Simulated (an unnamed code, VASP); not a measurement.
## Ir (Ir(111) film of 3 layers): VASP beside the unnamed code

One calculation is typed for both programs; each brings its own data sets. How far apart do they land? The cell is taken from a series of runs on this material, whose earlier steps may have relaxed, scaled, displaced or heated it; both programs get it as it stands. Other levels of theory on this material are compared in a session of their own.

Method: plane waves, with VASP 6.6.1 beside it; zone-centre phonons at LDA, in the unnamed code.

## Step 1: Set-up

The cell holds 3 atoms: 3 Ir. Cell: a = 2.651 Å, b = 2.651 Å, c = 32.668 Å, α = 90.0°, β = 90.0°, γ = 120.0°. It derives from Ir. Vacuum lies along c.

## Step 2: VASP: zone-centre phonons, LDA

Second derivatives magnify differences that forces hide, and they need a tight electronic threshold.

Lines of VASP's logs that name or quote its potential files are left out.

The input, INCAR:

```
SYSTEM = Ir
PREC = Accurate
ENCUT = 500
EDIFF = 1E-08
NELM = 120
ISMEAR = 1
SIGMA = 0.2
LREAL = .FALSE.
ALGO = Normal
GGA = CA
NBANDS = 19
LASPH = .TRUE.
LORBIT = 11
LWAVE = .FALSE.
LCHARG = .FALSE.
ISIF = 2
LDIPOL = .TRUE.
IDIPOL = 3
DIPOL = 0.5 0.5 0.236
LVHAR = .TRUE.
IBRION = 8
GGA_COMPAT = .FALSE.
NELMDL = -8
KPAR = 2
```

The input, POSCAR:

```
Ir
1.0
    2.6506409440      0.0000028180      0.0000000000
   -1.3253229125      2.2955209848      0.0000000000
    0.0000000000      0.0000000000     32.6681001532
Ir
3
Direct
    0.0000000000      0.0000000000      0.1699867442
    0.3333333333      0.6666666667      0.2362250931
    0.6666666667      0.3333333333      0.3024634420
```

The input, KPOINTS:

```
Automatic mesh
0
Gamma
8 8 1
0 0 0
```

PAW data sets: Ir (LDA family, release 64).

On the command line:

```console
mpirun -np 2 vasp_std
```

Numbers of over 12 decimals in the logs are rounded to 6 here.

The program printed:

```text
[banner, memory and clock lines left out]
running    2 mpi-ranks, on    1 nodes
 distrk:  each k-point on    1 cores,    2 groups
 distr:  one band on    1 cores,    1 groups

 POSCAR found type information on POSCAR Ir
 POSCAR found :  1 types and       3 ions
 LDA part: xc-table for (Slater(with rela. corr.)+CA(PZ))
 , standard interpolation
 POSCAR, INCAR and KPOINTS ok, starting setup
 FFT: planning ... GRIDC
 FFT: planning ... GRID_SOFT
 FFT: planning ... GRID
 WAVECAR not read
 entering main loop
       N       E                     dE             d eps       ncg     rms          rms(c)
DAV:   1     0.240769767944E+03    0.24077E+03   -0.95366E+03   380   0.106E+03
DAV:   2    -0.979125291775E+01   -0.25056E+03   -0.23555E+03   467   0.334E+02
DAV:   3    -0.298955834715E+02   -0.20104E+02   -0.19112E+02   478   0.933E+01
DAV:   4    -0.305585500960E+02   -0.66297E+00   -0.62218E+00   499   0.192E+01
DAV:   5    -0.305741771431E+02   -0.15627E-01   -0.15540E-01   509   0.220E+00
DAV:   6    -0.305746793997E+02   -0.50226E-03   -0.50242E-03   523   0.298E-01
DAV:   7    -0.305746993339E+02   -0.19934E-04   -0.19931E-04   520   0.520E-02
DAV:   8    -0.305747000985E+02   -0.76452E-06   -0.76461E-06   520   0.905E-03    0.278E+01
DAV:   9    -0.290843183427E+02    0.14904E+01   -0.27376E+00   445   0.187E+01    0.116E+01
DAV:  10    -0.289066888401E+02    0.17763E+00   -0.12297E+00   523   0.126E+01    0.298E+00
DAV:  11    -0.288352733197E+02    0.71416E-01   -0.60685E-01   560   0.119E+01    0.227E+00
DAV:  12    -0.288085570322E+02    0.26716E-01   -0.62713E-02   522   0.286E+00    0.102E+00
DAV:  13    -0.288047057812E+02    0.38513E-02   -0.11670E-02   573   0.121E+00    0.624E-02
DAV:  14    -0.288047227505E+02   -0.16969E-04   -0.90265E-04   432   0.304E-01    0.439E-02
[...]
DAV:  23    -0.288047398108E+02   -0.51007E-06   -0.13122E-08   301   0.525E-04    0.988E-05
DAV:  24    -0.288047400967E+02   -0.28590E-06   -0.52697E-09   282   0.286E-04    0.773E-05
DAV:  25    -0.288047402860E+02   -0.18936E-06   -0.30252E-09   285   0.192E-04    0.534E-05
DAV:  26    -0.288047403153E+02   -0.29288E-07   -0.15607E-10   244   0.910E-05    0.206E-05
DAV:  27    -0.288047403725E+02   -0.57249E-07   -0.65600E-10   252   0.871E-05    0.142E-05
DAV:  28    -0.288047403883E+02   -0.15722E-07   -0.11862E-10   244   0.555E-05    0.181E-05
DAV:  29    -0.288047404034E+02   -0.15089E-07   -0.35510E-11   241   0.392E-05    0.454E-06
DAV:  30    -0.288047404116E+02   -0.82234E-08   -0.37386E-12   235   0.348E-05
   1 F= -.28804740E+02 E0= -.28802490E+02  d E =-.675226E-02
 Linear response reoptimize wavefunctions to high precision
DAV:   1    -0.288047404165E+02   -0.49436E-08    0.52546E-12   244   0.272E-05
DAV:   2    -0.288047404165E+02    0.61846E-10    0.17048E-11   235   0.151E-05
 Linear response DOF=           4
 Linear response progress:
  Degree of freedom:   1/  4
       N       E                     dE             d eps       ncg     rms          rms(c)
RMM:   1    -0.169840436541E+00   -0.16984E+00   -0.14175E-01  2181   0.273E+00
RMM:   2    -0.168330039725E+00    0.15104E-02   -0.57700E-03  1857   0.648E-01    0.132E-01
RMM:   3    -0.167583158743E+00    0.74688E-03   -0.56731E-04  1909   0.162E-01    0.779E-02
RMM:   4    -0.168483647764E+00   -0.90049E-03   -0.71110E-04  2087   0.174E-01    0.365E-01
RMM:   5    -0.167054663671E+00    0.14290E-02   -0.31025E-04  1989   0.120E-01    0.133E-02
RMM:   6    -0.167051242543E+00    0.34211E-05   -0.19869E-05  2004   0.254E-02    0.875E-03
RMM:   7    -0.167015874201E+00    0.35368E-04   -0.22691E-06  1958   0.107E-02    0.260E-03
RMM:   8    -0.167001574160E+00    0.14300E-04   -0.43094E-07  2041   0.392E-03    0.221E-03
RMM:   9    -0.167000947371E+00    0.62679E-06   -0.51996E-08  1665   0.169E-03    0.112E-03
RMM:  10    -0.167000471605E+00    0.47577E-06   -0.29430E-08  2042   0.881E-04    0.752E-04
RMM:  11    -0.167000175562E+00    0.29604E-06   -0.97168E-09  1901   0.309E-04    0.110E-04
RMM:  12    -0.167000134462E+00    0.41099E-07   -0.12270E-08  1941   0.123E-04    0.152E-05
RMM:  13    -0.167000104985E+00    0.29478E-07   -0.14618E-08  2127   0.454E-05    0.785E-06
RMM:  14    -0.167000101794E+00    0.31910E-08   -0.18517E-08  2182   0.210E-05    0.246E-06
 first order change of Fermi-energy   0.20373E-03
 force on displaced ion       1 direction 1 :  -3.348   0.003  -0.000
 Linear response progress:
  Degree of freedom:   2/  4
       N       E                     dE             d eps       ncg     rms          rms(c)
RMM:   1    -0.361024332720E+00   -0.36102E+00    0.21362E+00  1082   0.782E+00
RMM:   2    -0.431608763962E+00   -0.70584E-01   -0.11582E-01   431   0.493E+00    0.390E+00
RMM:   3    -0.127788033522E+02   -0.12347E+02   -0.34522E+00   735   0.114E+01    0.344E+01
RMM:   4    -0.268871846782E+00    0.12510E+02   -0.25106E+00   552   0.979E+00    0.932E-01
RMM:   5    -0.251741451011E+00    0.17130E-01   -0.39115E-02   544   0.138E+00    0.346E-01
RMM:   6    -0.251602415873E+00    0.13904E-03   -0.31093E-03   593   0.353E-01    0.126E-01
RMM:   7    -0.251670595684E+00   -0.68180E-04   -0.36392E-04   476   0.162E-01    0.133E-01
RMM:   8    -0.252136461704E+00   -0.46587E-03   -0.20516E-04   526   0.121E-01    0.346E-02
RMM:   9    -0.252294991278E+00   -0.15853E-03   -0.43052E-05   605   0.390E-02    0.270E-02
RMM:  10    -0.252291124861E+00    0.38664E-05   -0.81239E-06   511   0.237E-02    0.121E-02
RMM:  11    -0.252376446727E+00   -0.85322E-04   -0.53908E-06   603   0.116E-02    0.882E-03
RMM:  12    -0.252434549703E+00   -0.58103E-04   -0.16748E-06   595   0.489E-03    0.293E-03
RMM:  13    -0.252493010205E+00   -0.58461E-04   -0.18227E-06   527   0.411E-03    0.441E-03
RMM:  14    -0.252535210214E+00   -0.42200E-04   -0.17800E-06   640   0.319E-03    0.116E-03
RMM:  15    -0.252550678685E+00   -0.15468E-04   -0.64729E-07   632   0.161E-03    0.356E-04
RMM:  16    -0.252554695642E+00   -0.40170E-05   -0.22884E-07   606   0.941E-04    0.169E-04
RMM:  17    -0.252555359712E+00   -0.66407E-06   -0.20574E-07   646   0.536E-04    0.137E-04
RMM:  18    -0.252552624760E+00    0.27350E-05   -0.27184E-08   661   0.508E-04    0.151E-04
RMM:  19    -0.252551150100E+00    0.14747E-05   -0.16370E-08   631   0.214E-04    0.164E-04
 first order change of Fermi-energy   0.74849E+00
 force on displaced ion       1 direction 3 :  -0.000   0.000 -13.066
 Linear response progress:
  Degree of freedom:   3/  4
       N       E                     dE             d eps       ncg     rms          rms(c)
RMM:   1    -0.173725755833E+00   -0.17373E+00   -0.13903E-01  1461   0.273E+00
RMM:   2    -0.169534977614E+00    0.41908E-02   -0.65909E-03  1055   0.772E-01    0.142E-01
RMM:   3    -0.168865917131E+00    0.66906E-03   -0.91220E-04  1168   0.199E-01    0.827E-02
RMM:   4    -0.168473908787E+00    0.39201E-03   -0.99999E-04  1174   0.180E-01    0.175E-02
RMM:   5    -0.168479866371E+00   -0.59576E-05   -0.38183E-05  1218   0.460E-02    0.122E-02
RMM:   6    -0.168470603624E+00    0.92627E-05   -0.63541E-07  1008   0.142E-02    0.892E-03
RMM:   7    -0.168441267425E+00    0.29336E-04   -0.28743E-06  1123   0.124E-02    0.120E-03
RMM:   8    -0.168439055330E+00    0.22121E-05   -0.54034E-07  1262   0.335E-03    0.415E-04
RMM:   9    -0.168439191898E+00   -0.13657E-06    0.29570E-08  1270   0.670E-04    0.140E-04
RMM:  10    -0.168439352977E+00   -0.16108E-06   -0.68396E-09  1261   0.239E-04    0.480E-05
RMM:  11    -0.168439307526E+00    0.45451E-07   -0.47687E-09  1230   0.996E-05    0.140E-05
RMM:  12    -0.168439300146E+00    0.73797E-08   -0.48541E-09  1343   0.430E-05    0.668E-06
 first order change of Fermi-energy   0.68030E-03
 force on displaced ion       2 direction 1 :  -6.914  -0.000   0.000
 Linear response progress:
  Degree of freedom:   4/  4
       N       E                     dE             d eps       ncg     rms          rms(c)
RMM:   1    -0.354104893325E+00   -0.35410E+00    0.14838E+00  1030   0.742E+00
RMM:   2    -0.465678741091E+00   -0.11157E+00   -0.54440E-02   431   0.452E+00    0.412E+00
RMM:   3    -0.157499909875E+02   -0.15284E+02   -0.43322E+00   764   0.126E+01    0.384E+01
RMM:   4    -0.351322638744E+00    0.15399E+02   -0.34180E+00   614   0.105E+01    0.229E+00
RMM:   5    -0.275159139238E+00    0.76163E-01   -0.14678E-01   460   0.229E+00    0.147E+00
RMM:   6    -0.254237448284E+00    0.20922E-01   -0.28811E-02   581   0.810E-01    0.669E-01
RMM:   7    -0.251190834298E+00    0.30466E-02   -0.19151E-03   546   0.231E-01    0.323E-01
RMM:   8    -0.250319997988E+00    0.87084E-03   -0.42421E-04   516   0.135E-01    0.823E-02
RMM:   9    -0.250276309881E+00    0.43688E-04   -0.87897E-05   480   0.800E-02    0.230E-02
RMM:  10    -0.250349348868E+00   -0.73039E-04   -0.29591E-05   570   0.325E-02    0.227E-02
RMM:  11    -0.250401214485E+00   -0.51866E-04   -0.41787E-06   601   0.106E-02    0.183E-02
RMM:  12    -0.250446036561E+00   -0.44822E-04   -0.27583E-06   613   0.771E-03    0.524E-03
RMM:  13    -0.250470622600E+00   -0.24586E-04   -0.66119E-07   622   0.279E-03    0.331E-03
RMM:  14    -0.250511167863E+00   -0.40545E-04   -0.11895E-06   547   0.287E-03    0.180E-03
[...]
RMM:  19    -0.250535220850E+00    0.54208E-06   -0.43948E-09   644   0.199E-04    0.878E-05
RMM:  20    -0.250534177181E+00    0.10437E-05   -0.82537E-08   664   0.177E-04    0.720E-05
RMM:  21    -0.250533639797E+00    0.53738E-06    0.23563E-08   654   0.990E-05    0.507E-05
RMM:  22    -0.250533202513E+00    0.43728E-06    0.50144E-08   646   0.788E-05    0.192E-05
RMM:  23    -0.250533065487E+00    0.13703E-06    0.12915E-08   641   0.539E-05    0.327E-06
RMM:  24    -0.250533032817E+00    0.32670E-07    0.67289E-09   625   0.421E-05    0.174E-06
RMM:  25    -0.250533016252E+00    0.16565E-07    0.49349E-11   555   0.395E-05    0.295E-07
RMM:  26    -0.250533018407E+00   -0.21544E-08    0.43797E-10   398   0.372E-05    0.245E-07
 first order change of Fermi-energy   0.17377E+00
 force on displaced ion       2 direction 3 :  -0.000   0.000 -22.636
 Linear response finished
```

From OUTCAR (step 2):

```text
ion  position               nearest neighbor table
   1  0.000  0.000  0.170-   2 2.65   2 2.65   2 2.65
   2  0.333  0.667  0.236-   3 2.65   3 2.65   1 2.65   1 2.65   1 2.65   3 2.65
   3  0.667  0.333  0.302-   2 2.65   2 2.65   2 2.65

  LATTYP: Found a hexagonal cell.
 ALAT       =     2.6506409440
 C/A-ratio  =    12.3246040650

 Subroutine GETGRP returns: Found 12 space group operations
 (whereof  6 operations were pure point group operations)

The static configuration has the point symmetry C_3v.
 The point group associated with its full space group is D_3d.

 Found     10 irreducible k-points:

   k-points           NKPTS =     10   k-points in BZ     NKDIM =     10   number of bands    NBANDS=     19

   dimension x,y,z NGX =    20 NGY =   20 NGZ =  240
   dimension x,y,z NGXF=    40 NGYF=   40 NGZF=  480

   ENCUT  =  500.0 eV  36.75 Ry    6.06 a.u.   4.83  4.83 59.56*2*pi/ulx,y,z

   NELECT =      27.0000    total number of electrons

 k-points in reciprocal lattice and weights: Automatic mesh
   0.00000000  0.00000000  0.00000000       0.016
   0.12500000 -0.00000000  0.00000000       0.094
   0.25000000 -0.00000000  0.00000000       0.094
   0.37500000  0.00000000  0.00000000       0.094
   0.50000000 -0.00000000  0.00000000       0.047
   0.12500000  0.12500000  0.00000000       0.094
   0.25000000  0.12500000  0.00000000       0.188
   0.37500000  0.12500000  0.00000000       0.188
   0.25000000  0.25000000  0.00000000       0.094
   0.37500000  0.25000000  0.00000000       0.094

 dipolmoment           0.000000      0.000000     -0.000000 electrons x Angstroem

 average (electrostatic) potential at core
       1 -61.1436       2 -61.6603       3 -61.1436

  Total        0.5913793      0.5913793      0.8552995     -0.0000000      0.0000000      0.0000000
  in kB        4.7667281      4.7667281      6.8940188     -0.0000000      0.0000000      0.0000000
  external PRESSURE =       5.4758250 kB  Pullay stress =       0.0000000 kB

  energy-cutoff  :      500.00
  volume of cell :      198.77
      direct lattice vectors                 reciprocal lattice vectors
     2.650640944  0.000002818  0.000000000     0.377267011  0.217815745  0.000000000
    -1.325322912  2.295520985  0.000000000    -0.000000463  0.435630688  0.000000000
     0.000000000  0.000000000 32.668100153     0.000000000  0.000000000  0.030610902

 POSITION                                       TOTAL-FORCE (eV/Angst)
 -----------------------------------------------------------------------------------
      0.00000      0.00000      5.55314         0.000000      0.000000     -0.205008
     -0.00000      1.53035      7.71703        -0.000000      0.000000      0.000000
      1.32532      0.76518      9.88091         0.000000     -0.000000      0.205008
 -----------------------------------------------------------------------------------
    total drift:                                0.000000     -0.000000     -0.000058

 Eigenvectors and eigenvalues of the dynamical matrix
 ----------------------------------------------------

   1 f  =    6.615763 THz    41.568065 2PiTHz  220.678103 cm-1    27.360585 meV
             X         Y         Z           dx          dy          dz
      0.000000  0.000000  5.553144    -0.000000    0.000000    0.413760
     -0.000002  1.530348  7.717025     0.000000   -0.000000   -0.810929
      1.325320  0.765176  9.880906    -0.000000    0.000000    0.413760

   2 f  =    4.271148 THz    26.836415 2PiTHz  142.470167 cm-1    17.664041 meV
             X         Y         Z           dx          dy          dz
      0.000000  0.000000  5.553144    -0.000000    0.000000    0.707107
     -0.000002  1.530348  7.717025     0.000000   -0.000000    0.000000
      1.325320  0.765176  9.880906    -0.000000    0.000000   -0.707107

   3 f  =    3.630243 THz    22.809490 2PiTHz  121.091874 cm-1    15.013472 meV
             X         Y         Z           dx          dy          dz
      0.000000  0.000000  5.553144    -0.335380    0.232360   -0.000000
     -0.000002  1.530348  7.717025     0.671351   -0.465130   -0.000000
      1.325320  0.765176  9.880906    -0.335380    0.232360    0.000000

   4 f  =    3.630243 THz    22.809490 2PiTHz  121.091874 cm-1    15.013472 meV
             X         Y         Z           dx          dy          dz
      0.000000  0.000000  5.553144    -0.232360   -0.335380    0.000000
     -0.000002  1.530348  7.717025     0.465130    0.671351    0.000000
      1.325320  0.765176  9.880906    -0.232360   -0.335380    0.000000

   5 f  =    2.031221 THz    12.762539 2PiTHz   67.754248 cm-1     8.400452 meV
             X         Y         Z           dx          dy          dz
      0.000000  0.000000  5.553144    -0.581238    0.402694    0.000000
     -0.000002  1.530348  7.717025    -0.000000    0.000000    0.000000
      1.325320  0.765176  9.880906     0.581238   -0.402694   -0.000000

   6 f  =    2.031221 THz    12.762539 2PiTHz   67.754248 cm-1     8.400452 meV
             X         Y         Z           dx          dy          dz
      0.000000  0.000000  5.553144     0.402694    0.581238    0.000000
     -0.000002  1.530348  7.717025    -0.000000    0.000000    0.000000
      1.325320  0.765176  9.880906    -0.402694   -0.581238    0.000000

   7 f/i=    0.001506 THz     0.009464 2PiTHz    0.050243 cm-1     0.006229 meV
             X         Y         Z           dx          dy          dz
      0.000000  0.000000  5.553144    -0.349199   -0.459988    0.000000
     -0.000002  1.530348  7.717025    -0.348892   -0.459583    0.000000
      1.325320  0.765176  9.880906    -0.349199   -0.459988    0.000000

   8 f/i=    0.001506 THz     0.009464 2PiTHz    0.050243 cm-1     0.006229 meV
             X         Y         Z           dx          dy          dz
      0.000000  0.000000  5.553144     0.459988   -0.349199   -0.000000
     -0.000002  1.530348  7.717025     0.459583   -0.348892   -0.000000
      1.325320  0.765176  9.880906     0.459988   -0.349199   -0.000000

   9 f/i=    0.063376 THz     0.398201 2PiTHz    2.113982 cm-1     0.262100 meV
             X         Y         Z           dx          dy          dz
      0.000000  0.000000  5.553144     0.000000    0.000000    0.573413
     -0.000002  1.530348  7.717025     0.000000    0.000000    0.585145
      1.325320  0.765176  9.880906     0.000000    0.000000    0.573413

 ELASTIC MODULI CONTR FROM IONIC RELAXATION (kBar)
 Direction    XX          YY          ZZ          XY          YZ          ZX
 --------------------------------------------------------------------------------
 XX         -84.1559    -42.5195   -229.5295      0.0000     66.6797     -0.0002
 YY         -42.5195    -84.1559   -229.5295      0.0000    -66.6797      0.0002
 ZZ        -229.5295   -229.5295   -831.7920      0.0000      0.0000     -0.0000
 XY           0.0000      0.0000      0.0000    -20.8182      0.0002     51.6856
 YZ          66.6797    -66.6797      0.0000      0.0002   -213.5715      0.0000
 ZX          -0.0002      0.0002     -0.0000     51.6856      0.0000   -128.3202
 --------------------------------------------------------------------------------

 vacuum level on the upper side and lower side of the slab         3.420         3.420
```

## A check: the dipole correction in a response run

The input of VASP's phonon run in step 2 combines linear response (IBRION = 8) with the dipole correction (LDIPOL). VASP doesn't warn of that, but in this version the combination can spoil the modes that move atoms along the normal.

The rerun leaves the dipole correction out. Changes to INCAR:

```diff
-LDIPOL = .TRUE.
-IDIPOL = 3
-DIPOL = 0.5 0.5 0.236
-LVHAR = .TRUE.
```

The runs of the test:

| run | LDIPOL |
| --- | --- |
| first run | on |
| rerun | off |
| finite displacements | on |

The modes in cm⁻¹, with imaginary ones negative and each column sorted, so that a row need not be the same vibration throughout:

| no. | first run | rerun | finite displacements |
| --- | --- | --- | --- |
| 1 | -2.1 | -0.1 | 0.0 |
| 2 | -0.1 | -0.1 | 0.0 |
| 3 | -0.1 | 0.0 | 0.0 |
| 4 | 67.8 | 67.8 | 67.7 |
| 5 | 67.8 | 67.8 | 67.7 |
| 6 | 121.1 | 121.1 | 121.2 |
| 7 | 121.1 | 121.1 | 121.2 |
| 8 | 142.5 | 142.6 | 142.5 |
| 9 | 220.7 | 220.7 | 220.6 |

Finite displacements (IBRION = 6) are an independent check, and do work with the dipole correction. Row by row, the rerun and that check differ by at most 0.1 cm⁻¹. The first run was on 2 MPI ranks of AMD EPYC 9R14 (Zen 4), shared host. The new runs used another build of VASP 6.6.1, on 2 MPI ranks of AMD EPYC (Zen 3) in a virtual machine, shared host.

Row by row, the first run and the rerun differ by at most 2.1 cm⁻¹. The other numbers above are still those of the first settings.

(Continued in part 2 of 2.)

[Lines on the potential files, build, host, timing and source positions are cut from VASP's logs without a mark.]

[Logs are printed without paths, hosts, clocks, repeated set-up lines and the standing remarks that a program may print on its own settings, such as how far it seeks lower states.]

[Hosts, paths, dates, database ids (printed as entryN), source tags and the programs' standing remarks are cut or masked in the printed files.]
